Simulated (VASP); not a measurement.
# Na3BrO (Pm-3m): formation energy of the defect Br_i (6-fold void), part 6 of 9

How easily does the defect Br_i (6-fold void) form in Na3BrO (Pm-3m)? The host is relaxed first, then a supercell is run with and without the defect. The start is a computed cell from the Materials Project.

VASP 6.6.1, plane waves and PAW; the level of theory is named at each step.

So far. Step 5 (Relaxing the atoms): The run ended after 2 ionic steps, 0.000 eV below its first step, once the forces on the free atoms met EDIFFG = -0.03. Step 5 (Relaxing the atoms): Energy at zero smearing: -3.23201 eV.

## 6. The defect cell, spin collinear, charge 0 (continued)

Level of this step: PBEsol, spin-polarised, with small moments to start from; plane waves and PAW (Na, Br, O) (VASP).

From OUTCAR (step 6):

```text
   k-points           NKPTS =      1   k-points in BZ     NKDIM =      1   number of bands    NBANDS=    131

   NELECT =     199.0000    total number of electrons

 E-fermi :   1.6028

 spin component 1
 k-point     1 :       0.0000    0.0000    0.0000
  band No.  band energies     occupation
    ...
     97       1.4393      1.00000
     98       1.4427      1.00000
     99       1.4905      0.99925
    100       1.5017      0.99788
    101       3.6038      0.00000
    102       5.4255      0.00000
    103       5.4295      0.00000
    104       5.7537      0.00000
    105       5.7967      0.00000
    106       5.8467      0.00000
    ...

 spin component 2
 k-point     1 :       0.0000    0.0000    0.0000
  band No.  band energies     occupation
    ...
     95       1.4707      0.99991
     96       1.4925      0.99909
     97       1.5420      0.95703
     98       1.5584      0.89522
     99       1.5710      0.81565
    100       1.6177      0.33597
    101       3.6062      0.00000
    102       5.4369      0.00000
    103       5.4423      0.00000
    104       5.7626      0.00000
    ...

  Total        3.6569839      1.8549184      4.7576041     -0.7362174     -0.0105186      0.0035142
  in kB        5.3235569      2.7002480      6.9257554     -1.0717288     -0.0153121      0.0051157
  external PRESSURE =       4.9831867 kB  Pullay stress =       0.0000000 kB

 POSITION                                       TOTAL-FORCE (eV/Angst)
 -----------------------------------------------------------------------------------
      0.02764      2.20763      2.30851        -0.000416     -0.007172     -0.004454
      4.48029      2.29295      2.31202         0.004530      0.000549     -0.005678
      4.56002      6.88450      2.14567        -0.007150      0.001586     -0.003246
     -2.06519      4.49954      2.29271         0.004827      0.000161      0.000320
      2.23702      4.47293      2.28549        -0.007849     -0.006254      0.000244
      6.75448      4.51280      2.30039         0.000404     -0.011311     -0.013042
     -2.09098      2.17619      0.00021         0.013074     -0.008604     -0.005767
      2.25400      2.25566      0.00040        -0.004891     -0.001225     -0.001947
      2.30214      6.43703      0.00040        -0.008938     -0.014497      0.002019
      0.02741      2.21050      6.71196         0.001048     -0.016771      0.003479
      4.48007      2.29399      6.70545         0.003264     -0.000551      0.006309
      4.56000      6.88277      6.87505        -0.006690     -0.002844      0.004743
     -2.06734      4.49949      6.72593         0.002556     -0.001568      0.001918
      2.23676      4.47355      6.73727        -0.004006     -0.023348     -0.005054
      6.75671      4.51004      6.71773        -0.001519      0.019032      0.014775
      6.73715      6.71838      4.51037         0.000255      0.018076      0.002085
      2.25064      2.25307      4.51121        -0.004656      0.004981     -0.004208
      2.29106      6.55925      4.51002        -0.005967     -0.003727      0.011207
     -4.50851      6.60717      2.16267         0.017102     -0.009861      0.006336
      0.00182      6.93128      2.15968         0.005624     -0.003216      0.004001
     -0.05833     11.16569      2.14482         0.003876      0.005749     -0.000513
     -6.75019      9.05314      2.28551         0.001348      0.018470      0.001465
     -2.43480      9.03077      2.28508        -0.006242      0.009324     -0.002800
      2.25194      9.02087      2.62411        -0.002884      0.002118     -0.001101
[...]
-----------------------------------------------------------------------------------
    total drift:                               -0.055534     -0.009499     -0.055589

  FREE ENERGIE OF THE ION-ELECTRON SYSTEM (eV)
  ---------------------------------------------------
  free  energy   TOTEN  =      -219.8128871509 eV

  energy  without entropy=     -219.7804771004  energy(sigma->0) =     -219.79668213

 magnetization (x)
# of ion       s       p       d       tot
------------------------------------------
    1       -0.000  -0.000   0.000  -0.000
    2       -0.000  -0.000   0.000  -0.000
    3       -0.000  -0.000   0.000  -0.001
    4       -0.000   0.000   0.000  -0.000
    5        0.000   0.000   0.000   0.001
    6       -0.000   0.000   0.000   0.000
    7       -0.000   0.000   0.000  -0.000
    8       -0.000   0.000   0.000  -0.000
    9       -0.001   0.001   0.000  -0.000
   10       -0.000  -0.000   0.000  -0.000
   11       -0.000  -0.000   0.000  -0.000
   12       -0.000  -0.000   0.000  -0.001
   13       -0.000   0.000   0.000  -0.000
   14        0.000   0.000   0.000   0.000
   15       -0.000   0.000   0.000   0.000
   16       -0.000   0.000   0.000   0.000
   17       -0.000   0.000   0.000   0.000
   18       -0.001   0.003   0.000   0.002
   19       -0.001  -0.000   0.000  -0.001
   20       -0.001  -0.000   0.000  -0.001
   21       -0.000  -0.000   0.000  -0.001
   22        0.000   0.000   0.000   0.001
   23       -0.000   0.000   0.000  -0.000
[...]
--------------------------------------------------
tot         -0.003   0.799  -0.001   0.795

[... 5 parts as in an earlier step ...]

[... 4 further parts left out ...]
```

Step by step (22 of 28):

```tsv
step	energy less that of the first step (eV)	largest force (eV/Å)
1	0.0000	6.9026
2	-3.3894	2.4876
4	-4.5265	0.7373
5	-4.6175	0.7224
6	-4.7661	0.3335
7	-4.8153	0.2852
9	-4.8615	0.4652
10	-4.9226	0.2708
11	-4.9825	0.2196
13	-5.0265	0.1522
14	-5.0457	0.1630
15	-5.0786	0.1166
16	-5.0839	0.1320
18	-5.1067	0.0963
19	-5.1086	0.1198
20	-5.1249	0.0631
22	-5.1254	0.0996
23	-5.1260	0.0788
24	-5.1325	0.0410
25	-5.1327	0.0490
27	-5.1364	0.0409
28	-5.1381	0.0242
```

The atoms that moved most (Å):

```tsv
atom	dx	dy	dz	length
Br43	0.864	-0.109	-0.035	0.871
Br45	-0.837	0.093	0.017	0.842
Na24	0.035	0.023	0.351	0.353
Na9	0.020	-0.330	0.023	0.332
Na33	0.006	-0.001	-0.329	0.329
Na25	0.019	0.309	0.019	0.310
Na34	-0.039	0.207	0.004	0.211
Na18	0.036	-0.205	0.000	0.209
```

This step gave:

```
electronic cycles                                 : 570
electrons                                         : 199
free energy (TOTEN)                               : -219.8129 eV
energy at zero smearing                           : -219.7967 eV
Fermi energy                                      : 1.603 eV
moment of the cell, from the last line of the log : 0.9948 μB
```

Spin moment in the PAW sphere by element, in μB:

```tsv
element	atoms	mean	spread (r.m.s.)	least	largest
Na	36	0.000	0.001	-0.001	0.002
Br	13	0.007	0.020	0.000	0.077
O	12	0.059	0.049	0.008	0.129
```

The atoms nearest the centre:

```tsv
atom	distance (Å)	spin moment in the PAW sphere (μB)
Br49	0.01	0.077
Na25	2.58	0.000
Na9	2.58	0.000
Na33	2.61	-0.001
Na24	2.62	-0.001
Br45	3.14	0.004
Br43	3.14	0.004
O59	3.27	0.126
O55	3.27	0.127
O56	3.27	0.128
O52	3.27	0.129
Na20	3.76	-0.001
Na29	3.76	-0.001
Na19	3.76	-0.001
```

Spin density in the ac plane at fractional y = 0.583, through the centre, with atoms of Na and Br and O within 0.45 Å of it.

Values in e/Å³, 13 rows by 16 columns, each cell a mean:
```
0.000 0.000 0.000 0.000 0.000 0.000 0.000 0.000 0.000 0.000 0.000 0.001 0.012 0.026 0.015 0.001
0.000 0.000 0.000 0.000 0.001 0.003 0.002 0.000 0.000 0.000 0.000 0.001 0.007 0.016 0.008 0.001
0.000 0.000 0.000 0.000 0.008 0.041 0.011 0.000 0.000 0.000 0.000 0.000 0.000 0.001 0.000 0.000
0.000 0.000 0.000 0.000 0.008 0.046 0.012 0.000 0.000 0.000 0.000 0.000 0.000 0.000 0.000 0.000
0.000 0.000 0.000 0.000 0.002 0.008 0.003 0.000 0.000 0.000 0.000 0.000 0.000 0.000 0.000 0.000
0.000 0.000 0.000 0.000 0.000 0.000 0.000 0.000 0.000 0.000 0.000 0.000 0.000 0.000 0.000 0.000
0.000 0.000 0.000 0.000 0.000 0.000 0.000 0.000 0.000 0.000 0.000 0.000 0.000 0.000 0.000 0.000
0.000 0.000 0.000 0.000 0.000 0.001 0.001 0.000 0.000 0.000 0.000 0.000 0.000 0.000 0.000 0.000
0.000 0.000 0.000 0.000 0.005 0.023 0.007 0.000 0.000 0.000 0.000 0.000 0.000 0.000 0.000 0.000
0.000 0.000 0.000 0.000 0.009 0.053 0.013 0.000 0.000 0.000 0.000 0.000 0.000 0.000 0.000 0.000
0.000 0.000 0.000 0.000 0.005 0.020 0.006 0.000 0.000 0.000 0.000 0.000 0.002 0.004 0.002 0.000
0.000 0.000 0.000 0.000 0.000 0.001 0.001 0.000 0.000 0.000 0.000 0.001 0.012 0.029 0.015 0.001
0.000 0.000 0.000 0.000 0.000 0.000 0.000 0.000 0.000 0.000 0.000 0.000 0.005 0.002 0.006 0.000
```
Columns run along a (10.1 Å), rows up along c (9.0 Å). Atoms in or near the plane, at fractional coordinates: Na at (0.83, 0.29), Na at (0.33, 0.00), Na at (0.83, 0.71), Na at (0.33, 0.50), Br at (0.83, 0.00), O at (0.33, 0.25), O at (0.33, 0.74).

Valence density in the ac plane at fractional y = 0.583, through the centre, with atoms of Na and Br and O within 0.45 Å of it. It is the smooth field of the valence electrons, not physical close to the nuclei.

Values in e/Å³, 13 rows by 16 columns, each cell a mean:
```
0.1 0.1 0.1 0.1 0.0 0.0 0.0 0.0 0.1 0.1 0.1 0.2 0.8 0.9 0.9 0.2
0.0 0.0 0.0 0.1 0.1 0.3 0.2 0.1 0.0 0.0 0.0 0.1 0.2 0.4 0.3 0.1
0.0 0.0 0.0 0.1 1.0 3.5 1.4 0.1 0.0 0.0 0.0 0.0 0.0 0.0 0.0 0.0
0.0 0.0 0.0 0.1 1.4 4.7 1.8 0.2 0.0 0.0 0.0 0.0 0.0 0.0 0.0 0.0
0.1 0.1 0.0 0.1 0.2 0.5 0.3 0.1 0.0 0.1 0.1 0.1 0.0 0.0 0.0 0.1
0.3 0.3 0.1 0.0 0.0 0.0 0.0 0.0 0.1 0.2 0.3 0.2 0.1 0.0 0.1 0.2
0.5 0.4 0.1 0.0 0.0 0.0 0.0 0.0 0.1 0.3 0.5 0.3 0.1 0.0 0.1 0.2
0.2 0.2 0.1 0.0 0.1 0.1 0.1 0.0 0.1 0.2 0.2 0.1 0.0 0.0 0.0 0.1
0.0 0.0 0.0 0.1 0.6 1.7 0.7 0.1 0.0 0.0 0.0 0.0 0.0 0.0 0.0 0.0
0.0 0.0 0.0 0.1 1.6 5.7 2.1 0.2 0.0 0.0 0.0 0.0 0.0 0.0 0.0 0.0
0.0 0.0 0.0 0.1 0.5 1.4 0.6 0.1 0.0 0.0 0.0 0.0 0.1 0.1 0.1 0.0
0.0 0.1 0.1 0.0 0.1 0.1 0.1 0.0 0.1 0.1 0.0 0.1 0.5 0.8 0.5 0.1
0.1 0.1 0.1 0.1 0.0 0.0 0.0 0.0 0.1 0.1 0.1 0.3 0.9 0.4 1.0 0.3
```
Columns run along a (10.1 Å), rows up along c (9.0 Å). Atoms in or near the plane, at fractional coordinates: Na at (0.83, 0.29), Na at (0.33, 0.00), Na at (0.83, 0.71), Na at (0.33, 0.50), Br at (0.83, 0.00), O at (0.33, 0.25), O at (0.33, 0.74).

The run ended after 28 ionic steps, 5.138 eV below its first step, once the forces on the free atoms met EDIFFG = -0.03.

After the relaxation Br lies 0.01 Å from the centre of its site, and its nearest atoms are 4 Na at 2.58 to 2.62 Å.

Measured cost of this study's runs, whether or not they are used above (VASP), all on 4 MPI ranks of AMD EPYC 7R43 (Zen 3), shared host:

| run | level | formula | atoms | charge | k-mesh | cutoff | wall time |
| --- | --- | --- | --- | --- | --- | --- | --- |
| SCF | PBEsol | Na3BrO | 60 | 0 | 1×1×1 | 400 eV | 26 s |
| relaxation of atoms | PBEsol, spin-polarised | Na36Br13O12 | 61 | 0 | 1×1×1 | 400 eV | 26 min |
| relaxation of atoms | PBEsol | Na36Br13O12 | 61 | -1 | 1×1×1 | 400 eV | 5.3 min |
| partial density | PBEsol | Na36Br13O12 | 61 | -1 | 1×1×1 | 400 eV | 7.2 s |
| relaxation of atoms | PBEsol | Na36Br13O12 | 61 | +1 | 1×1×1 | 400 eV | 8.8 min |
| cell relaxation | PBEsol | Na3BrO | 5 | 0 | 4×4×4 | 520 eV | 11 s |
| DFPT phonons and dielectric response | PBEsol | Na3BrO | 5 | 0 | 5×5×5 | 400 eV | 62 s |
| relaxation of atoms | PBEsol | Br | 2 | 0 | 1×1×1 | 400 eV | 7.8 s |

(Part 6 of 9 ends here.)

[Lines on the potential files, build, host, timing and source positions are cut from VASP's logs without a mark.]

[Logs are printed without paths, hosts, clocks, repeated set-up lines and the standing remarks that a program may print on its own settings, such as how far it seeks lower states.]

[Hosts, paths, dates, database ids (printed as entryN), source tags and the programs' standing remarks are cut or masked in the printed files.]

[In band tables of VASP the shares of atoms and orbitals are scaled to a sum of 1 inside the atoms' spheres.]

[Runs that stopped without an error message from VASP are left out.]
